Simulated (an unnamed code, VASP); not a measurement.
# Cross-check of C between VASP and the unnamed code

Aim: how closely do two programs agree when they are given the same cell, functional and k mesh? The cell is taken from a series of runs on this material, whose earlier steps may have relaxed, scaled, displaced or heated it; both programs get it as it stands.

Program: the unnamed code. Level of theory: plane waves, with VASP 6.6.1 beside it; PBEsol. Results are calculated unless marked as measured.

**1. Starting point**

The cell holds 2 atoms: 2 C. Its edges and angles: a = 2.582 Å, b = 2.582 Å, c = 23.800 Å, α = 90.0°, β = 90.0°, γ = 120.0°. Vacuum lies along c.

**2. The unnamed code: zone-centre phonons, PBEsol**

The unnamed code runs on its PAW soft_1 files.

Second derivatives magnify differences that forces hide, and they need a tight electronic threshold.

input.yaml

```yaml
crystal:
  lattice:
    - [2.581581411, 0.0, 0.0]
    - [-1.2907907055, 2.2357150839, 0.0]
    - [0.0, 0.0, 23.8]
  atoms:
    - { symbol: C, position: [0.3333333333, 0.6666666667, 0.4201680672] }
    - { symbol: C, position: [0.6666666667, 0.3333333333, 0.4201680672] }
  periodic: [true, true, false]
kpoints:
  mp_grid: { grid: [24, 24, 1] }
hamiltonian:
  xc: pbesol
  pseudopotentials: { kind: paw, paw: { folder: soft_1 }, xc_functional: pbe }
scf:
  occupations: { method: methfessel_paxton, width: 0.2 }
output:
  eigenvalues: true
phonons:
  method: dfpt
```

Launch:

```bash
$ dft run input.yaml --threads 4 --pin off --max-ram 16384MiB --backend cpu --events-out ev --progress --plain --runs-dir out
```

Numbers of over 12 decimals in the logs are rounded to 6 here.

Log:

```text
Warning: crystal.symmetry: narrowed to the stabiliser of the run's FFT grids — unitary ops 24 → 12. A phonons.method: dfpt run fills in the rows of the dynamical matrix that it does not solve by its symmetry operations, which is exact only for operations that map its FFT grids onto themselves: filled in by any other, the frequencies could depend on the order in which like atoms are typed, or, by more than the grids' own error, on where the crystal sits among the grids' points. Excluded: 12 operations. The run can therefore solve more perturbations, solve them on more k-points, or both, and cost more. [rest of the remark cut]
Engine: dft, aarch64-unknown-linux-gnu
Pseudopotentials: kind: paw
Pseudopotential: C, paw, valence charge 4, recommended cutoff 420 eV (normal), soft_1/C.paw
Functional definition: PBEsol
  exchange = pbesol_x
  correlation = pbesol_c
Crystal: 2 atoms, lattice volume = 137.366 Å³
Basis set: ecut = 420 eV, 2761 PW (Γ), exchange–correlation on 36×36×320 points (8 copies of the dense FFT grid, shifted against one another)
Bands: 8, of which v1, the nominal top of the filled ones, is band 4 counted from 1 (3 counted from 0)
Symmetry: 24 space group operations
k-points: 157 of 576 (irreducible under 2 space group operations, time reversal used)
Non-local potential: C, projectors of the file, l = 0: 2, l = 1: 2, l = 2: 1
PAW form: soft (Blöchl's): semilocal exchange-correlation on the pseudo side does not see the compensation charge
PAW frozen core: C, regenerated for the run's functional, and the local potential with it (the file was generated under x = pbe(κ = 0.804, μ = 0.219515), c = pbe(β = 0.066725))
PAW one-centre angular grid: C, 110 points (default); XC on 64 Gauss nodes
Initial density: superposition of atomic densities (neutral atoms: chi_scale 0, normalization atom)
Initial wavefunctions: pseudopotential atomic-orbital guess
Functional: x = pbesol(κ = 0.804, μ = 0.123457), c = pbesol(β = 0.046)
SCF iter   1: F=—  HF=-493.785000 eV  |F-HF|=—  |Δ(HF+E_count)|=         —  Δρ=3.77e-2  dr2=1.69e0  ethr=3.10e-3  ⟨swp⟩=8.1  Hψ=12937  notcnv=0
preconditioner: auto → LDOS  [metal: Δε(μ)=0.000 eV  Ē_g=17.089 eV  σ=0.200 eV  W_gap=0.00  n_scr=12 (ndim 8)  ℏωp=9.0 eV  f_vac=0.801  D(μ)=0.06/eV (n_scr^D=2)  β→1.0]
SCF iter   2: F=—  HF=-493.210405 eV  |F-HF|=—  |Δ(HF+E_count)|=   5.75e-1  S|Δr|=    0.00e0  Δρ=1.35e-2  dr2=2.97e-1  ethr=3.10e-3  ⟨swp⟩=3.8  Hψ=4927  notcnv=0
SCF iter   3: F=—  HF=-493.073465 eV  |F-HF|=—  |Δ(HF+E_count)|=   1.37e-1  S|Δr|=    0.00e0  Δρ=8.61e-4  dr2=9.97e-4  ethr=3.10e-3  ⟨swp⟩=3.6  Hψ=4098  notcnv=0
SCF iter   4: F=—  HF=-493.072716 eV  |F-HF|=—  |Δ(HF+E_count)|=   7.50e-4  S|Δr|=    0.00e0  Δρ=8.53e-5  dr2=6.19e-6  ethr=1.25e-5  ⟨swp⟩=3.2  Hψ=2446  notcnv=0
SCF iter   5: F=—  HF=-493.072717 eV  |F-HF|=—  |Δ(HF+E_count)|=   1.12e-6  S|Δr|=    0.00e0  Δρ=6.01e-6  dr2=3.13e-8  ethr=7.74e-8  ⟨swp⟩=3.2  Hψ=2279  notcnv=0
SCF iter   6: F=—  HF=-493.072718 eV  |F-HF|=—  |Δ(HF+E_count)|=   9.22e-7  S|Δr|=    0.00e0  Δρ=5.05e-7  dr2=1.91e-10  ethr=3.91e-10  ⟨swp⟩=3.2  Hψ=2261  notcnv=0
SCF iter   7: F=-493.072718 eV  HF=-493.072718 eV  |F-HF|=1.27e-11  |Δ(HF+E_count)|=   1.22e-9  S|Δr|=    0.00e0  Δρ=5.11e-8  dr2=2.44e-12  ethr=1.00e-12  ⟨swp⟩=15.3  Hψ=13629  notcnv=0
SCF 1 converged in 7 iterations: F = -493.072718 eV  dr2 = 2.44e-12
  greatest PAW one-centre occupation: 0.646 electrons in one spin orbital (limit 2), on the C atom at site 1 (counted from 0), in its partial waves of l = 0
DFPT response loops at Γ: preconditioner auto → none (partly filled bands, converged f_vac=0.821); β = 0.50; Broyden in place of MSR1
SCF converged after 7 iterations
Stability not checked: this state was not tested for a lower state beside it, because cold or Methfessel-Paxton smearing, or corrected tetrahedra, fill the levels in a way that the test cannot read (fill_not_monotonic; see scf.lower_state_search)
Free energy (F): -493.072718 eV
Harris-Foulkes:  -493.072718 eV  (|F-HF|=1.27e-11)
Internal energy: -493.072332 eV  (E = F + TS)
E sigma→0 (E₀):  -493.072621 eV
Entropy (-TS):   -0.000386 eV (-0.193 meV/atom)
Fermi energy:    -4.696129 eV
Step filling:    the computed levels leave a gap of 0.0000 eV = 0.0 smearing widths at the electron count; against every level under it full and every level over it empty, smearing changes F+E_penalty+E_count by -0.391 meV and its σ→0 estimate by -0.295 meV
--- Per-component energies (eV) ---
  E_band       = -106.533136
  E_kinetic    = 168.736422
  E_local      = -5598.366422  (includes V_loc(G=0)·N_el)
  E_nonlocal   = 45.756659
  E_hartree    = 2702.274428
  E_xc         = -90.913031
  E_vxc        = -112.244063  (∫ρ·V_xc dr)
  E_paw        = -191.607951  (= ΣΔE_a)
  E_vpaw       = -14.964665  (= ΣTr[D̂ρ^β])
  E_aug_tail   = 0.000037  (compensation charges beyond the density's cutoff)
  E_ewald      = 2471.005324
  E_core_change = 0.042201  (= ΣΔE_core)
  E_smearing   = -0.000386  (= −TS)
  E_closure    = -0.000000  (closes the sum)
  Σ components = -493.072718   (vs F -493.072718, Δ=0.00e0)
--- Band table (eV; the first three rows and the last of 157) ---
  k-point 0: bands = ["-23.1121", "-11.4633", "-7.7328", "-7.7328", "-0.8972 (-0.8976°)", "-0.1529 (-0.1725°)", "0.5007", "0.7748"]
  k-point 1: bands = ["-23.0743", "-11.4193", "-7.8952", "-7.8104", "-0.8464 (-0.8468°)", "-0.1015 (-0.1210°)", "0.5526", "0.8264"]
  k-point 2: bands = ["-22.9611", "-11.2876", "-8.3558", "-8.0282", "-0.6940 (-0.6944°)", "0.0528 (0.0336°)", "0.7084", "0.9814"]
  k-point 156: bands = ["-19.1879", "-14.8666", "-12.9837", "-7.1141", "-2.2042", "4.5195 (4.5194°)", "5.1248", "6.0420"]
  ° read free of the cell's end (the report's vacuum.weakly_bound_levels)
--- Phonons (Γ-DFPT): 2 representative perturbations + reference, on 157 of 576 k-points (Σ response iterations 10) ---
  ASR residual: 4.154e-5 → 0.000e0 eV/Å²; symmetrization residual: 3.447e-6 eV/Å²
  The last average, over the group as it would stand without the narrowing to the FFT grids, took up to 1.421e-14 eV/Å² of the zone centre's force constants
  ASR residual per site (eV/Å²): 4.15e-5 4.15e-5
  Γ frequencies (cm⁻¹): 0.00 0.00 0.00 869.78 1278.44 1278.44
  non-analytic LO–TO correction: not included (Born effective charges unavailable; polar crystals: no LO–TO splitting at Γ)
```

It took 15 s on 4 threads of Arm Neoverse V1, shared host; peak memory 0.74 GiB.

**3. VASP: zone-centre phonons, PBEsol**

The same cell, functional, mesh and smearing now go to VASP, with its own data sets.

Lines of VASP's logs that name or quote its potential files are left out.

INCAR

```
SYSTEM = C
PREC = Accurate
ENCUT = 600
EDIFF = 1E-08
NELM = 120
ISMEAR = 1
SIGMA = 0.2
LREAL = .FALSE.
ALGO = Normal
GGA = PS
NBANDS = 10
LORBIT = 11
LWAVE = .FALSE.
LCHARG = .FALSE.
ISIF = 2
LDIPOL = .TRUE.
IDIPOL = 3
DIPOL = 0.5 0.5 0.42
LVHAR = .TRUE.
IBRION = 8
LASPH = .TRUE.
GGA_COMPAT = .FALSE.
NELMDL = -8
KPAR = 2
```

POSCAR

```
C
1.0
    2.5815814110      0.0000000000      0.0000000000
   -1.2907907055      2.2357150839      0.0000000000
    0.0000000000      0.0000000000     23.8000000000
C
2
Direct
    0.3333333333      0.6666666667      0.4201680672
    0.6666666667      0.3333333333      0.4201680672
```

KPOINTS

```
Automatic mesh
0
Gamma
24 24 1
0 0 0
```

PAW data sets: C (PBE family, release 64).

Launch:

```bash
$ mpirun -np 2 vasp_std
```

Log:

```text
[banner, memory and clock lines left out]
running    2 mpi-ranks, on    1 nodes
 distrk:  each k-point on    1 cores,    2 groups
 distr:  one band on    1 cores,    1 groups

 POSCAR found type information on POSCAR C
 POSCAR found :  1 types and       2 ions
|                                                                             |
|               ----> ADVICE to this user running VASP <----                  |
|                                                                             |
|     You enforced a specific xc type in the INCAR file but a different       |
|     [... a line on the potential file left out ...]
|     I HOPE YOU KNOW WHAT YOU ARE DOING!                                     |
|                                                                             |

 LDA part: xc-table for (Slater+PW92), standard interpolation
 POSCAR, INCAR and KPOINTS ok, starting setup
 FFT: planning ... GRIDC
 FFT: planning ... GRID_SOFT
 FFT: planning ... GRID
 WAVECAR not read
 entering main loop
       N       E                     dE             d eps       ncg     rms          rms(c)
DAV:   1     0.615551284246E+02    0.61555E+02   -0.32297E+03  1220   0.627E+02
DAV:   2    -0.134829551114E+02   -0.75038E+02   -0.61794E+02  1772   0.113E+02
DAV:   3    -0.197236603262E+02   -0.62407E+01   -0.62355E+01  1744   0.478E+01
DAV:   4    -0.197879607783E+02   -0.64300E-01   -0.64292E-01  2000   0.554E+00
DAV:   5    -0.197881663614E+02   -0.20558E-03   -0.20556E-03  1790   0.279E-01
DAV:   6    -0.197881677301E+02   -0.13687E-05   -0.13682E-05  1928   0.196E-02
DAV:   7    -0.197881677346E+02   -0.45662E-08   -0.52047E-08  1866   0.115E-03
DAV:   8    -0.197881677354E+02   -0.76710E-09   -0.49514E-10  1976   0.892E-05    0.527E+00
DAV:   9    -0.192187075322E+02    0.56946E+00   -0.50768E-01  1462   0.410E+00    0.307E+00
DAV:  10    -0.189961220318E+02    0.22259E+00   -0.71649E-01  1588   0.482E+00    0.641E-01
DAV:  11    -0.189939568693E+02    0.21652E-02   -0.19079E-02  1590   0.872E-01    0.806E-02
DAV:  12    -0.189933466934E+02    0.61018E-03   -0.54607E-04  1780   0.135E-01    0.601E-02
DAV:  13    -0.189925114096E+02    0.83528E-03   -0.20358E-03  1570   0.183E-01    0.411E-02
DAV:  14    -0.189929659603E+02   -0.45455E-03   -0.79241E-05  1482   0.534E-02    0.481E-02
DAV:  15    -0.189931556236E+02   -0.18966E-03   -0.17547E-04  1550   0.556E-02    0.157E-02
DAV:  16    -0.189935579345E+02   -0.40231E-03   -0.22119E-05  1534   0.188E-02    0.583E-03
DAV:  17    -0.189938653325E+02   -0.30740E-03   -0.28966E-05  1442   0.187E-02    0.418E-03
DAV:  18    -0.189939979135E+02   -0.13258E-03   -0.12914E-05  1530   0.111E-02    0.153E-03
DAV:  19    -0.189940057649E+02   -0.78514E-05   -0.64027E-08  1772   0.144E-03    0.615E-04
DAV:  20    -0.189940155624E+02   -0.97976E-05   -0.17668E-07  1358   0.161E-03    0.159E-04
DAV:  21    -0.189940170013E+02   -0.14389E-05   -0.10587E-08  1542   0.458E-04    0.964E-05
DAV:  22    -0.189940172531E+02   -0.25176E-06   -0.26439E-09  1426   0.211E-04    0.466E-05
DAV:  23    -0.189940173163E+02   -0.63204E-07   -0.69634E-10  1500   0.985E-05    0.164E-05
DAV:  24    -0.189940173178E+02   -0.14875E-08   -0.42314E-12  1590   0.191E-05
   1 F= -.18994017E+02 E0= -.18993889E+02  d E =-.385925E-03
 Linear response reoptimize wavefunctions to high precision
DAV:   1    -0.189940173200E+02   -0.22118E-08   -0.37497E-12  1260   0.237E-05
DAV:   2    -0.189940173200E+02   -0.10459E-10    0.73248E-12  1960   0.988E-07
 Linear response DOF=           2
 Linear response progress:
  Degree of freedom:   1/  2
       N       E                     dE             d eps       ncg     rms          rms(c)
RMM:   1    -0.119702533947E+00   -0.11970E+00    0.35357E-02 12623   0.218E+00
RMM:   2    -0.113441398100E+00    0.62611E-02   -0.40795E-03 10886   0.470E-01    0.194E-01
RMM:   3    -0.113596272079E+00   -0.15487E-03   -0.49663E-04  8923   0.159E-01    0.107E-01
RMM:   4    -0.114404461252E+00   -0.80819E-03   -0.51504E-04  8899   0.149E-01    0.115E-02
RMM:   5    -0.114309014959E+00    0.95446E-04   -0.13953E-05  9370   0.236E-02    0.210E-03
RMM:   6    -0.114298495938E+00    0.10519E-04   -0.73163E-07  9962   0.442E-03    0.601E-04
RMM:   7    -0.114293400832E+00    0.50951E-05    0.44000E-09 10925   0.123E-03    0.184E-04
RMM:   8    -0.114294291559E+00   -0.89073E-06    0.25895E-07 11356   0.557E-04    0.395E-05
RMM:   9    -0.114293925908E+00    0.36565E-06   -0.66163E-08 12275   0.299E-04    0.866E-06
RMM:  10    -0.114294026702E+00   -0.10079E-06   -0.22291E-07 12575   0.218E-04    0.424E-06
RMM:  11    -0.114294000428E+00    0.26273E-07   -0.28667E-08 12812   0.196E-04    0.158E-06
RMM:  12    -0.114294019327E+00   -0.18899E-07   -0.10896E-07 12619   0.190E-04    0.179E-06
RMM:  13    -0.114294014536E+00    0.47913E-08   -0.42557E-08 12508   0.188E-04    0.350E-07
 first order change of Fermi-energy   0.81322E-05
 force on displaced ion       1 direction 1 : -36.510  -0.000   0.000
 Linear response progress:
  Degree of freedom:   2/  2
       N       E                     dE             d eps       ncg     rms          rms(c)
RMM:   1    -0.135659908072E+00   -0.13566E+00    0.25589E-03  2757   0.169E+00
RMM:   2    -0.135388881556E+00    0.27103E-03   -0.14073E-03  2371   0.240E-01    0.144E-01
RMM:   3    -0.135237961186E+00    0.15092E-03   -0.85165E-05  2176   0.621E-02    0.841E-02
RMM:   4    -0.135411105572E+00   -0.17314E-03   -0.15087E-04  2607   0.713E-02    0.941E-03
RMM:   5    -0.135498808539E+00   -0.87703E-04   -0.13975E-05  2422   0.200E-02    0.362E-03
RMM:   6    -0.135558626473E+00   -0.59818E-04   -0.16604E-06  2316   0.585E-03    0.253E-03
RMM:   7    -0.135703266338E+00   -0.14464E-03   -0.97179E-06  2617   0.108E-02    0.103E-03
RMM:   8    -0.135710937182E+00   -0.76708E-05   -0.25380E-06  2720   0.483E-03    0.414E-04
RMM:   9    -0.135711711881E+00   -0.77470E-06   -0.64710E-07  2669   0.218E-03    0.297E-04
RMM:  10    -0.135700524857E+00    0.11187E-04   -0.26433E-07  2747   0.166E-03    0.215E-04
RMM:  11    -0.135697237382E+00    0.32875E-05   -0.73046E-08  2770   0.617E-04    0.703E-05
RMM:  12    -0.135696186395E+00    0.10510E-05   -0.51049E-08  2756   0.264E-04    0.343E-05
RMM:  13    -0.135694106792E+00    0.20796E-05   -0.34682E-08  2734   0.345E-04    0.120E-05
RMM:  14    -0.135693907375E+00    0.19942E-06    0.14432E-07  2772   0.193E-04    0.681E-06
RMM:  15    -0.135693824974E+00    0.82401E-07   -0.86073E-08  2673   0.218E-04    0.296E-06
RMM:  16    -0.135694032070E+00   -0.20710E-06   -0.21401E-07  2751   0.166E-04    0.205E-06
RMM:  17    -0.135694390631E+00   -0.35856E-06   -0.39880E-08  2742   0.171E-04    0.217E-06
RMM:  18    -0.135694509061E+00   -0.11843E-06   -0.97589E-08  2713   0.153E-04    0.136E-06
RMM:  19    -0.135694599267E+00   -0.90205E-07   -0.17287E-07  2620   0.153E-04    0.345E-07
RMM:  20    -0.135694604752E+00   -0.54854E-08   -0.11746E-07  2619   0.149E-04    0.215E-07
RMM:  21    -0.135694609503E+00   -0.47514E-08   -0.58792E-08  2558   0.149E-04    0.280E-07
 first order change of Fermi-energy   0.10271E+00
 force on displaced ion       1 direction 3 :  -0.000  -0.000 -16.636
 Linear response finished
```

**A check: the dipole correction in a response run**

The input of VASP's phonon run in step 3 combines linear response (IBRION = 8) with the dipole correction (LDIPOL). VASP doesn't warn of that, but in this version the combination can spoil the modes that move atoms along the normal.

The rerun leaves the dipole correction out. Changes to INCAR:

```diff
-LDIPOL = .TRUE.
-IDIPOL = 3
-DIPOL = 0.5 0.5 0.42
-LVHAR = .TRUE.
-KPAR = 2
+KPAR = 4
```

KPAR shares the k points among the ranks. The runs side by side:

| run | LDIPOL |
| --- | --- |
| first run | on |
| rerun | off |
| finite displacements | on |

The modes in cm⁻¹, with imaginary ones negative and each column sorted, so that a row need not be the same vibration throughout:

| no. | first run | rerun | finite displacements | unnamed code, unchanged |
| --- | --- | --- | --- | --- |
| 1 | 0.0 | 0.0 | 0.0 | 0.0 |
| 2 | 0.0 | 0.0 | 0.0 | 0.0 |
| 3 | 0.0 | 0.0 | 0.0 | 0.0 |
| 4 | 867.9 | 867.9 | 867.9 | 869.8 |
| 5 | 1285.8 | 1285.8 | 1288.8 | 1278.4 |
| 6 | 1285.8 | 1285.8 | 1288.8 | 1278.4 |

Finite displacements (IBRION = 6) are an independent check, and do work with the dipole correction. Row by row, the rerun and that check differ by at most 3.1 cm⁻¹. Differences are taken before rounding. The first run was on 2 MPI ranks of Intel Xeon Platinum 8375C at 2.90GHz (Ice Lake), shared host. The new runs used another build of VASP 6.6.1, on 4 MPI ranks of AMD EPYC (Zen 4) in a virtual machine, shared host.

Row by row, the first run and the rerun differ by at most 0.1 cm⁻¹. Row by row, the rerun and the unnamed code differ by at most 7.4 cm⁻¹. The other numbers above are still those of the first settings.

[end of part 1 of 2]

[Lines on the potential files, build, host, timing and source positions are cut from VASP's logs without a mark.]

[Logs are printed without paths, hosts, clocks, repeated set-up lines and the standing remarks that a program may print on its own settings, such as how far it seeks lower states.]

[Hosts, paths, dates, database ids (printed as entryN), source tags and the programs' standing remarks are cut or masked in the printed files.]

[VASP runs that did not converge can be left out without a line of their own.]
